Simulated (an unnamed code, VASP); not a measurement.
# InP: VASP beside the unnamed code, part 2 of 2

Aim: how closely do two programs agree when they are given the same cell, functional and k mesh? The cell is taken from a series of runs on this material, whose earlier steps may have relaxed, scaled, displaced or heated it; both programs get it as it stands.

VASP 6.6.1 and the unnamed code.

So far: Starting point; VASP: G0W0 gap, PBE0 form with 60 % exact exchange.

**3. The unnamed code: G0W0 gap, PBE0 form with 60 % exact exchange**

Level of this step: the unnamed code beside VASP: G0W0 on Kohn-Sham DFT, plane waves, PBE0 form with 60 % exact exchange (unnamed code).

The unnamed code runs on its PAW soft_1 files.

The same cell, functional and mesh now go to the unnamed code, which takes its cutoff from its data sets.

input.yaml

```yaml
crystal:
  lattice:
    - [0.0, 2.93435, 2.93435]
    - [2.93435, 0.0, 2.93435]
    - [2.93435, 2.93435, 0.0]
  atoms:
    - { symbol: In, position: [0.0, 0.0, 0.0] }
    - { symbol: P, position: [0.25, 0.25, 0.25] }
kpoints:
  mp_grid: { grid: [6, 6, 6] }
hamiltonian:
  xc: { exchange: pbe, correlation: pbe, exx: { coeff: 0.6 } }
  pseudopotentials: { kind: paw, paw: { folder: soft_1 } }
scf:
  occupations: { method: fixed }
gw:
  n_empty_bands: 210
  ecut_chi: 150.0
  qp_bands: [v2, c2]
  qp_kpoints: band_edges
  screening: { model: contour_deformation }
```

Command:

```
> dft run input.yaml --threads 3 --pin off --max-ram 92160MiB --backend cuda --events-out ev --progress --plain --runs-dir out --devices 1 --max-vram 13GiB
```

Numbers of over 12 decimals in the logs are rounded to 6 here.

Output:

```text
GPUs: using 1 of 1 available (devices: 1).
Engine: dft, x86_64-unknown-linux-gnu
Pseudopotentials: kind: paw
Pseudopotential: In, paw, valence charge 13, recommended cutoff 420 eV (normal), soft_1/In.paw
Pseudopotential: P, paw, valence charge 5, recommended cutoff 420 eV (normal), soft_1/P.paw
Functional definition: unnamed
  parameter a_1 = 0.6
  exchange = (1 - a_1)*pbe_x + a_1*exact_x
  correlation = pbe_c
davidson cushion auto → on  (no smearing: the cushion is to keep the highest requested band from converging to the state above it; pin scf.eigensolver.cushion to override)
device memory: the entry about to start is reckoned to put 0.5 GiB on a device that reports 57.1 GiB free (of which the cap on the GPU budget leaves the run 13.0 GiB)
GPU FFT provider: cuFFT
GPU libraries: cuBLAS 13.8.2, cuFFT 12.4.0, cuSOLVER 12.3.4
Crystal: 2 atoms, lattice volume = 50.532 Å³
Basis set: ecut = 420 eV, 965 PW (Γ)
Bands: 13, of which v1, the nominal top of the filled ones, is band 9 counted from 1 (8 counted from 0)
Symmetry: 24 space group operations
Space group: F-43m (ITA 216), of the structure as read, at distance tolerance 3.7e-5 Å
k-points: 16 of 216 (time reversal used)
Non-local potential: In, projectors of the file, l = 0: 2, l = 1: 2, l = 2: 2, l = 3: 1
Non-local potential: P, projectors of the file, l = 0: 2, l = 1: 2, l = 2: 1
PAW form: soft (Blöchl's): semilocal exchange-correlation on the pseudo side does not see the compensation charge
PAW frozen core: In, regenerated for the run's functional, and the local potential with it (the file was generated under x = pbe(κ = 0.804, μ = 0.219515), c = pbe(β = 0.066725))
PAW frozen core: P, regenerated for the run's functional, and the local potential with it (the file was generated under x = pbe(κ = 0.804, μ = 0.219515), c = pbe(β = 0.066725))
PAW one-centre angular grid: In, 590 points (default); XC on 64 Gauss nodes
PAW one-centre angular grid: P, 110 points (default); XC on 64 Gauss nodes
Initial density: superposition of atomic densities (chi_scale 0.1, normalization cell, long waves kept (reshape's long-wave potential 0.00 eV rms))
Initial wavefunctions: pseudopotential atomic-orbital guess
GPU buffer pool allocated for 27000 grid points (all kernels)
GPU transforms: local potential and band sums: pruned to the plane-wave sphere, on 27×27×27
Functional: x = pbe(κ = 0.804, μ = 0.219515), c = pbe(β = 0.066725), warm-up for x = 0.4 pbe(κ = 0.804, μ = 0.219515) + 0.6 exact, c = pbe(β = 0.066725)
SCF iter   1: F=—  HF=-6354.224308 eV  |F-HF|=—  |Δ(HF+E_count)|=         —  Δρ=3.48e-2  dr2=8.40e-1  ethr=1.00e-1  ⟨swp⟩=5.0  Hψ=696  notcnv=0
preconditioner: auto → none  [insulator: Δε(μ)=0.973 eV  Ē_g=14.577 eV  n_scr=14 (ndim 8)  ℏωp=22.2 eV  f_vac=0.000]
SCF iter   2: F=—  HF=-6354.046964 eV  |F-HF|=—  |Δ(HF+E_count)|=   1.77e-1  Δρ=1.61e-2  dr2=8.70e-2  ethr=4.67e-3  ⟨swp⟩=3.7  Hψ=583  notcnv=0  defer=2
SCF iter   3: F=—  HF=-6354.041350 eV  |F-HF|=—  |Δ(HF+E_count)|=   5.61e-3  Δρ=6.06e-3  dr2=1.34e-2  ethr=4.84e-4  ⟨swp⟩=3.2  Hψ=525  notcnv=0  defer=1
iter 4 solved again at ethr=2.66e-6 eV; its pass at ethr=7.44e-5 eV (dr2=4.78e-4 eV) is discarded
SCF iter   4: F=—  HF=-6354.042334 eV  |F-HF|=—  |Δ(HF+E_count)|=   9.85e-4  Δρ=1.28e-3  dr2=4.60e-4  ethr=2.66e-6  ⟨swp⟩=3.9  Hψ=1221  notcnv=0  defer=1
SCF iter   5: F=-6354.042242 eV  HF=-6354.042233 eV  |F-HF|=8.84e-6  |Δ(HF+E_count)|=   1.01e-4  Δρ=3.20e-4  dr2=2.22e-5  ethr=2.56e-6  ⟨swp⟩=3.0  Hψ=579  notcnv=0
SCF 1 stopped early in 5 iterations: F = -6354.042242 eV  dr2 = 2.22e-5
  greatest PAW one-centre occupation: 0.980 electrons in one spin orbital (limit 2), on the In atom at site 0 (counted from 0), in its partial waves of l = 2
device memory: the entry about to start is reckoned to put 1.2 GiB on a device that reports 55.9 GiB free (of which the cap on the GPU budget leaves the run 13.0 GiB)
GPU FFT provider: cuFFT
GPU libraries: cuBLAS 13.8.2, cuFFT 12.4.0, cuSOLVER 12.3.4
Initial density: handed on by an earlier stage of this run
Initial wavefunctions: those handed on with the density
GPU buffer pool allocated for 27000 grid points (all kernels)
GPU transforms: local potential and band sums: pruned to the plane-wave sphere, on 27×27×27
Functional: x = 0.4 pbe(κ = 0.804, μ = 0.219515) + 0.6 exact, c = pbe(β = 0.066725)
Exchange kernel: α = 0.6000, full range, Wigner–Seitz truncation, v(0) = 17057.8829 eV·Å³, q-mesh 6×6×6, nearest image of the exchange supercell L = 24.90 Å, pair-density grid 18×18×18, without the augmentation charges, whose exchange is taken in its separable form by FFT convolution over the k-point mesh (sized by the pseudopotential files, 24×24×24 at the most), smooth part of the exact exchange by density-matrix convolution in up to 3.17 GiB of GPU memory as planned if the GPU has room (build and FFT work areas not counted)
Frozen-core exchange: fock
[...]
hybrid outer 1: dexx = +1.201e-1 eV, tail = 4.49e-4 eV
GPU FFT provider: cuFFT
GPU libraries: cuBLAS 13.8.2, cuFFT 12.4.0, cuSOLVER 12.3.4
GPU buffer pool allocated for 27000 grid points (all kernels)
GPU transforms: local potential and band sums: pruned to the plane-wave sphere, on 27×27×27
[...]
NSCF: frozen V_eff on 1 k-points
device memory: the entry about to start is reckoned to put 0.3 GiB on a device that reports 48.4 GiB free (of which the cap on the GPU budget leaves the run 13.0 GiB)
NSCF: frozen V_eff on 1 k-points
hybrid SCF converged: 2 outer / 10 inner (+5 warm-up), last move |dexx| = 6.93e-5 eV, tail = 6.96e-7 eV
Stability not checked: this state was not tested for a lower state beside it, because the functional holds exact exchange (a hybrid, or Hartree-Fock), whose exchange loop this test does not read (fock_operator; see scf.lower_state_search)
Free energy (F): -6363.851952 eV
Frozen-core exchange: fock
Harris-Foulkes:  -6363.851952 eV  (|F-HF|=1.09e-8)
Internal energy: -6363.851952 eV  (E = F + TS)
E sigma→0 (E₀):  -6363.851952 eV
Fermi energy:    5.064036 eV
--- Per-component energies (eV) ---
  E_band       = -138.775379
  E_kinetic    = 288.353960
  E_local      = -1332.622704  (includes V_loc(G=0)·N_el)
  E_nonlocal   = 355.763173
  E_hartree    = 538.164201
  E_xc         = -96.897395
  E_vxc        = -69.131663  (∫ρ·V_xc dr)
  E_exx        = -115.408804  (= α·E_x^exact, valence–valence)
  E_paw        = -4783.152267  (= ΣΔE_a)
  E_vpaw       = -226.650938  (= ΣTr[D̂ρ^β])
  E_aug_tail   = 0.000165  (compensation charges beyond the density's cutoff)
  E_ewald      = -1219.106662
  E_core_change = 1.054381  (= ΣΔE_core)
  E_smearing   = -0.000000  (= −TS)
  E_closure    = -0.000000  (closes the sum)
  Σ components = -6363.851952   (vs F -6363.851952, Δ=0.00e0)
--- Band table (eV; the first three rows and the last of 16) ---
  k-point 0: bands = [... 5 lower, -9.4783, 5.0640, 5.0640, 5.0640, 9.3710, 12.9063]
  k-point 1: bands = [... 5 lower, -9.1025, 2.6120, 4.6995, 4.6995, 10.4780, 13.3419]
  k-point 2: bands = [... 5 lower, -8.1276, -0.5205, 4.1062, 4.1062, 10.3070, 13.7783]
  k-point 15: bands = [... 5 lower, -6.5515, -1.7808, 1.5603, 1.6551, 11.7388, 12.5268]
  guard bands above this table: 2 of the run's 13 bands. The solve was not asked for them (output.publish_guard_bands: true or output.eigenvalues: true publishes all)
--- G₀W₀: contour deformation, 6 samples at zero and on the imaginary axis and 3 off it, 216 q-points, 210 empty bands' worth ---
  eigenvalues of the whole cell's RPA ε∞ on this k-mesh (on a slab, of 1 + 4πα/V) = 4.7228, 4.7228, 4.7228; static W/v taken at q = 0 is 0.211741
  bands read: the sum over 219 bands ends inside a degenerate multiplet in 1 slot, whose members it reads at an even weight; the widest, k=0: bands 219 to 221 (counted from 1) at 1/3 each
  gw.qp_kpoints: band_edges: 8 of 16 stored k-points solved, in 1 pass; an edge of the gap read off the rows below is read off those points alone
    valence top: of the k-points left out ik 8 came nearest to being solved in a further pass, in band 9 (counted from 1, as in the quasiparticle table): it holds the edge there only if its correction is more favourable than any solved in that band by at least 0.312 eV; those differ by 0.229 eV
    conduction bottom: of the k-points left out ik 10 came nearest to being solved in a further pass, in band 10 (counted from 1, as in the quasiparticle table): it holds the edge there only if its correction is more favourable than any solved in that band by at least 1.195 eV; those differ by 0.193 eV
    ik  band        ε_KS         Σx   Σc(E_QP)       V_xc       Z   E_QP_lin       E_QP  E_QP is
     0     8      5.0640   -16.7132     0.8308   -16.7343  0.8377     5.9126     5.9160  root
     0     9      5.0640   -16.7132     0.8308   -16.7343  0.8377     5.9126     5.9160  root
     0    10      9.3710    -9.0329    -3.5067   -11.5837  0.8510     8.4194     8.4151  root
     0    11     12.9063    -6.7055    -3.6623    -9.3922  0.8473    11.9364    11.9307  root
     1     8      4.6995   -16.4946     0.8873   -16.4837  0.8368     5.5721     5.5759  root
     1     9      4.6995   -16.4946     0.8873   -16.4837  0.8368     5.5721     5.5759  root
     1    10     10.4780    -8.5081    -3.5549   -11.0901  0.8488     9.5100     9.5052  root
     1    11     13.3419    -7.0769    -3.7835    -9.8032  0.8407    12.2920    12.2846  root
     2     8      4.1062   -16.2549     1.0028   -16.1765  0.8347     5.0261     5.0306  root
     2     9      4.1062   -16.2549     1.0028   -16.1765  0.8347     5.0261     5.0306  root
     2    10     10.3070    -8.0793    -3.5169   -10.6518  0.8522     9.3670     9.3626  root
     2    11     13.7783    -6.4280    -3.7819    -9.1775  0.8428    12.7530    12.7458  root
     3     8      3.8594   -16.1781     1.0552   -16.0660  0.8337     4.7976     4.8025  root
     3     9      3.8594   -16.1781     1.0552   -16.0660  0.8337     4.7976     4.8025  root
     3    10     10.1183    -8.1538    -3.4865   -10.7082  0.8531     9.1904     9.1861  root
     3    11     13.6583    -6.2396    -3.7369    -8.9640  0.8444    12.6525    12.6457  root
     4     8      4.0828   -16.1316     0.9869   -16.0662  0.8352     4.9998     5.0043  root
     4     9      4.0828   -16.1316     0.9869   -16.0662  0.8352     4.9998     5.0043  root
     4    10     11.4153    -8.2716    -3.6063   -10.8686  0.8441    10.4116    10.4059  root
     4    11     11.7336    -7.0297    -3.5822    -9.6601  0.8506    10.7868    10.7818  root
     6     8      2.4818   -15.6698     1.2404   -15.4666  0.8285     3.5120     3.5189  root
     6     9      3.3459   -15.9309     1.1454   -15.7682  0.8318     4.3229     4.3285  root
     6    10     11.2628    -7.6305    -3.5569   -10.2259  0.8496    10.3063    10.3012  root
     6    11     13.2064    -6.4056    -3.7614    -9.1211  0.8426    12.1678    12.1605  root
     9     8      2.7071   -15.6798     1.2695   -15.4482  0.8287     3.7381     3.7449  root
     9     9      2.7071   -15.6798     1.2695   -15.4482  0.8287     3.7381     3.7449  root
     9    10     10.3892    -6.1747    -3.3100    -8.6390  0.8577     9.5472     9.5435  root
     9    11     11.5061    -6.9152    -3.5818    -9.5260  0.8496    10.5405    10.5352  root
    12     8      2.1722   -15.5415     1.3846   -15.2375  0.8255     3.2450     3.2528  root
    12     9      2.1722   -15.5415     1.3846   -15.2375  0.8255     3.2450     3.2528  root
    12    10      9.9696    -5.9360    -3.2272    -8.3467  0.8589     9.1565     9.1530  root
    12    11     10.8021    -7.0000    -3.4549    -9.5452  0.8539     9.8967     9.8924  root
```

Wall time 69 s (1 × NVIDIA H100 80GB HBM3 (shared by up to 6 runs) with 3 threads of AMD EPYC 7R13 (Zen 3), shared host); peak memory 1.4 GiB.

**4. Differences**

Known differences besides the potentials themselves: exact exchange at q = 0 is treated differently, which shows on coarse meshes; VASP keeps PBE cores, the unnamed code makes them for the functional; fixed occupations in the unnamed code, narrow Gaussian smearing in VASP; the cutoff is 420 eV in the unnamed code and 300 eV in VASP; the unnamed code integrates over frequency by contour deformation, VASP on a grid of NOMEGA points; the unnamed code's G0W0 levels solve the quasiparticle equation, VASP's are linearised. Total energies have different zeros and are not compared.

Compared:

| quantity | unnamed code | VASP | difference |
| --- | --- | --- | --- |
| G0W0 gap on the mesh (eV) | 2.50 | 1.82 | +0.68 |
| Kohn-Sham gap under it (eV) | 4.31 | 2.09 | +2.22 |

**5. Outcome**

```
difference in G0W0 gap on the mesh (G0W0 gap, PBE0 form with 60 % exact exchange) : 0.68 eV
```

**Reading.** The difference in G0W0 gap on the mesh is 0.68 eV (G0W0 gap, PBE0 form with 60 % exact exchange). Part of the difference in the G0W0 gap can come from VASP's linearised levels. Such differences can come from data sets, numerical settings and the points named under the comparisons, not from the functional's error against experiment.

**Correction: the share of exact exchange, and the frequency grid**

The run discussed here is shown in an earlier part, not in this one.

The two programs did not start from the same functional. The comparison was meant to have 60 % exact exchange, as the headings say and as the unnamed code was given, but the INCAR of VASP's G0W0 run has AEXX = 0.25. That is a valid input, so VASP had no reason to object, and the first comparison says nothing about the programs. The ground state, the empty bands and the GW step all have to be run again with the right share.

The frequency grid is coarse too. NOMEGA = 64 has to cover frequencies up to 178 eV, and near 10 eV its points are 0.37 eV apart. A coarse grid also brings a wide broadening, because the default CSHIFT goes as OMEGAMAX/NOMEGA, and that shifts the quasiparticle levels.

The rerun takes more frequencies, sets the end of the grid's dense part (OMEGAMAX), and fixes CSHIFT so that grid and broadening can be tested one at a time. After a fresh ground state and empty bands, the GW step runs with these changes:

```diff
-AEXX = 0.25
+AEXX = 0.6
-NOMEGA = 64
+NOMEGA = 384
+MAXMEM = 1400
+OMEGAMAX = 30
+CSHIFT = 0.2
```

MAXMEM only caps each rank's memory. Started by `mpirun -np 16 vasp_std`, it gives these band edges in OUTCAR:

```text
 k-point   1 :       0.0000    0.0000    0.0000
  band No.  KS-energies  QP-energies   sigma(KS)   V_xc(KS)     V^pw_x(r,r')   Z            occupation Imag(sigma)
    ...
      9       1.9386       2.7807     -13.1371     -14.1451     -14.0894       0.8355       2.0000      -0.0060
     10       6.2589       5.3362      -9.8730      -8.7851      -6.2676       0.8481       0.0000      -0.0466
```

One finer run alone wouldn't show convergence, so it is part of a series:

| run | NOMEGA | OMEGAMAX (eV) | CSHIFT (eV) | spacing near 10 eV (eV) | gap (eV) |
| --- | --- | --- | --- | --- | --- |
| first run | 64 | default | default | 0.37 | 1.820 |
| with AEXX mended | 64 | default | default | 0.41 | 2.557 |
| test | 192 | 30 | 0.4 | 0.29 | 2.565 |
| test | 192 | 30 | 0.2 | 0.29 | 2.555 |
| rerun | 384 | 30 | 0.2 | 0.15 | 2.555 |

Doubling the grid from 192 to 384 points moves the gap by 1 meV. Halving the broadening from 0.4 to 0.2 eV moves it by 10 meV. The rerun is thus converged in the frequency integration to about 0.02 eV. Differences are taken before rounding. The first run was on 8 MPI ranks of Intel Xeon 6975P-C (Granite Rapids), shared host. The new runs used another build of VASP 6.6.1, on 16 MPI ranks of AMD EPYC (Zen 3) in a virtual machine, shared host.

The quasiparticle gap on this mesh is 2.56 eV, not 1.82 eV: the first set-up put it 0.74 eV (29 %) too low. Convergence in the bands, the response cutoff and the k mesh is a separate matter, which this test doesn't settle.

Beside the unnamed code, whose run is unchanged:

| quantity (eV) | unnamed code | VASP, first | VASP, rerun | difference, first | difference, rerun |
| --- | --- | --- | --- | --- | --- |
| G0W0 gap | 2.50 | 1.82 | 2.56 | +0.68 | -0.06 |
| starting gap | 4.31 | 2.09 | 4.32 | +2.22 | -0.01 |

The two programs' G0W0 gaps were 0.68 eV apart, and now are 0.06 eV apart. Most of the first difference came from VASP's set-up.

[Lines on the potential files, build, host, timing and source positions are cut from VASP's logs without a mark.]

[Logs are printed without paths, hosts, clocks, repeated set-up lines and the standing remarks that a program may print on its own settings, such as how far it seeks lower states.]

[Hosts, paths, dates, database ids (printed as entryN), source tags and the programs' standing remarks are cut or masked in the printed files.]
